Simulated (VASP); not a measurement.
Wanted: the native input for a VASP 6.6.1 run.

* Task: single point
* Functional: PBE
* Potentials or basis: VASP PAW PBE potentials, release 64 (Mo_sv, Hf_pv)
* Cutoff: 400 eV
* k mesh: 3 × 3 × 3
* Occupations: fermi-dirac, width 0.5 eV
* Spin: no spin polarisation
* Dipole correction: no
* Further INCAR settings: ALGO = Normal; EDIFF = 1e-06; NBANDS = 116

The structure of HfMo14 (a cell with a defect) lies in POSCAR:

```
HfMo14
1.0
    6.3565617700      0.0000000000      0.0000000000
    0.0000000000      6.3565617700      0.0000000000
    0.0000000000      0.0000000000      6.3565617700
Mo Hf
14 1
Direct
   -0.0018189078     -0.0031730990     -0.0022452389
    0.0046221528      0.0035937667      0.4966082474
    0.2401576599      0.2389870586      0.7651962139
    0.0050870268      0.4959107005      0.0047190606
    0.2400498973      0.7651520076      0.2396611651
   -0.0197366131      0.5012857761      0.5022238618
    0.2454243436      0.7441694380      0.7447469515
    0.4969725953      0.0036349839      0.0043046856
    0.7657922909      0.2388555409      0.2396427590
    0.5022100179     -0.0201923626      0.5017117925
    0.7451943631      0.2439881899      0.7447815614
    0.5026544405      0.5012311868     -0.0202010151
    0.7452388841      0.7442383432      0.2448551680
    0.7465828496      0.7458340171      0.7462971606
    0.4268862788      0.4265118626      0.4262518163
```

The input as run:

INCAR

```
PREC = Accurate ; ENCUT = 400
EDIFF = 1E-6 ; ISMEAR = -1
SIGMA = 0.5 ; LREAL = F
LASPH = T ; NELM = 120
ALGO = Normal ; ISIF = 2
LWAVE = F ; LCHARG = F
GGA = PE ; NBANDS = 116
GGA_COMPAT = F
```

KPOINTS

```
Automatic mesh
0
Gamma
  3 3 3
```

Potentials or basis: VASP PAW PBE potentials, release 64 (Mo_sv, Hf_pv).

Run with:

```bash
$ cat potpaw_PBE.64/Mo_sv/POTCAR potpaw_PBE.64/Hf_pv/POTCAR > POTCAR
$ mpirun -np 1 vasp_std > vasp.out
```

Results of the run:

```
Pressure               : -1.7 GPa
Largest force          : 0.696 eV/Å
Band gap on the k mesh : zero (bands 103 and 104 overlap by 0.75 eV)
```

Caveat: so wide a smearing shifts energies and pressures; spin-orbit coupling is left out, which moves the levels of the heavy elements.

It took 12 min on 1 thread of AMD EPYC 9R45 96-Core Processor (Zen 5), with other jobs on the host, peak memory 0.35 GiB.

Refining the calculation:

There is a warning in the output of the VASP run above:

```
Your highest band is occupied at some k-points! Unless you are
performing a calculation for an insulator or semiconductor, without
unoccupied bands, you have included TOO FEW BANDS!! Please increase
the parameter NBANDS in file INCAR to ensure that the highest band
is unoccupied at all k-points. It is always recommended to include
a few unoccupied bands to accelerate the convergence of
molecular-dynamics runs (even for insulators or semiconductors),
since the presence of unoccupied bands improves wavefunction
prediction and helps to suppress 'band-crossings'.
```

With 116 bands the highest one wasn't always empty. A run without an empty band can't tell whether further states should be occupied, and if they should, its results are off.

So the calculation was run again with this line in the INCAR, and nothing else changed:

```
NBANDS = 163
```

The warning no longer appears.

|  | first run | second run |
| --- | --- | --- |
| energy per atom, σ → 0 (eV) | -10.6517 | -10.6317 |
| pressure (GPa) | -1.72 | -1.14 |
| largest force on an atom (eV/Å) | 0.696 | 0.714 |

With the change the energy per atom rises by 0.0200 eV and the pressure rises by 0.58 GPa. As far as this setting goes, the second run's values are the better ones. The other settings and the input cell are as before, and weren't tested.

Both runs used VASP 6.6.1, the later one in a build with local bug fixes that don't change this comparison. The second took 14 min on one core of an Intel Xeon Platinum 8375C, on a shared host.
